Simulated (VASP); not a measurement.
Write the native input for VASP 6.6.1 that does the following.

```
Task                   : relaxation of cell and atoms
Functional             : PBE
Potentials or basis    : VASP PAW PBE potentials, release 64 (Si, As)
Cutoff                 : 600 eV
k mesh                 : 4 × 4 × 4
Occupations            : gaussian, width 0.1 eV
Spin                   : no spin polarisation
Dipole correction      : no
Further INCAR settings : ALGO = Normal; EDIFF = 1e-06; IBRION = 2; EDIFFG = -0.04; NSW = 90; ISIF = 3
```

The structure of SiAs5 lies in POSCAR:

```
SiAs5
1.0
    5.4163159300      0.0000000000      0.0000000000
    0.0000000000      5.4163159300      0.0000000000
    0.0000000000      0.0000000000      5.4163159300
Si As
1 5
Direct
    0.5000000000      0.5000000000      0.5000000000
    0.7274445700      0.7274445700      0.7274445700
    0.2725554300      0.2725554300      0.7274445700
    0.2725554300      0.7274445700      0.2725554300
    0.7274445700      0.2725554300      0.2725554300
    0.0000000000      0.0000000000      0.0000000000
```

One way to write it, as run:

INCAR

```
SYSTEM = SiAs5
  PREC = Accurate
  ENCUT = 600
  EDIFF = 1E-6
  ISMEAR = 0
  SIGMA = 0.1
  LREAL = .False.
  LASPH = .True.
  NELM = 100
  ALGO = Normal
  ISIF = 3
  LWAVE = .False.
  LCHARG = .False.
  GGA = PE
  IBRION = 2
  NSW = 90
  EDIFFG = -0.04
```

KPOINTS

```
regular mesh
0
Gamma
  4 4 4
  0 0 0
```

Potentials or basis: VASP PAW PBE potentials, release 64 (Si, As).

Command:

```console
$ cat potpaw_PBE.64/Si/POTCAR potpaw_PBE.64/As/POTCAR > POTCAR
$ mpirun -np 1 vasp_std > vasp.out
```

Results of the run:

- Relaxed volume: 28.23 Å³/atom
- Relaxed cell: a = 5.533 Å, b = 5.533 Å, c = 5.533 Å, α = 90.00°, β = 90.00°, γ = 90.00°
- Space group after relaxing (to 0.05 Å): P-43m (No. 215)
- Energy gained by relaxing: 158.7 meV/atom
- Ionic steps: 5
- Pressure after relaxing: 0.1 GPa
- Largest force after relaxing: 0.034 eV/Å

Wall time 68 s on 1 thread of Intel(R) Xeon(R) 6975P-C (Granite Rapids), on a shared host, peak memory 0.34 GiB.

Checking the settings:

The output of the VASP run above holds a warning:

```
Your highest band is occupied at some k-points! Unless you are
performing a calculation for an insulator or semiconductor, without
unoccupied bands, you have included TOO FEW BANDS!! Please increase
the parameter NBANDS in file INCAR to ensure that the highest band
is unoccupied at all k-points. It is always recommended to include
a few unoccupied bands to accelerate the convergence of
molecular-dynamics runs (even for insulators or semiconductors),
since the presence of unoccupied bands improves wavefunction
prediction and helps to suppress 'band-crossings'.
```

With 18 bands the highest one wasn't always empty. A run without an empty band can't tell whether further states should be occupied, and if they should, its results are off.

The run was repeated with this line in the INCAR, and nothing else changed:

```
NBANDS = 26
```

The warning no longer appears.

|  | first run | second run |
| --- | --- | --- |
| relaxed volume per atom (Å³) | 28.23 | 28.23 |
| relaxed length of the first cell vector (Å) | 5.533 | 5.533 |

Here the values hardly move, which could only be known by checking.

Both runs used VASP 6.6.1, the later one in a build with local bug fixes. The second took 169 s on one core of an Intel Xeon 6975P-C, on a shared host.
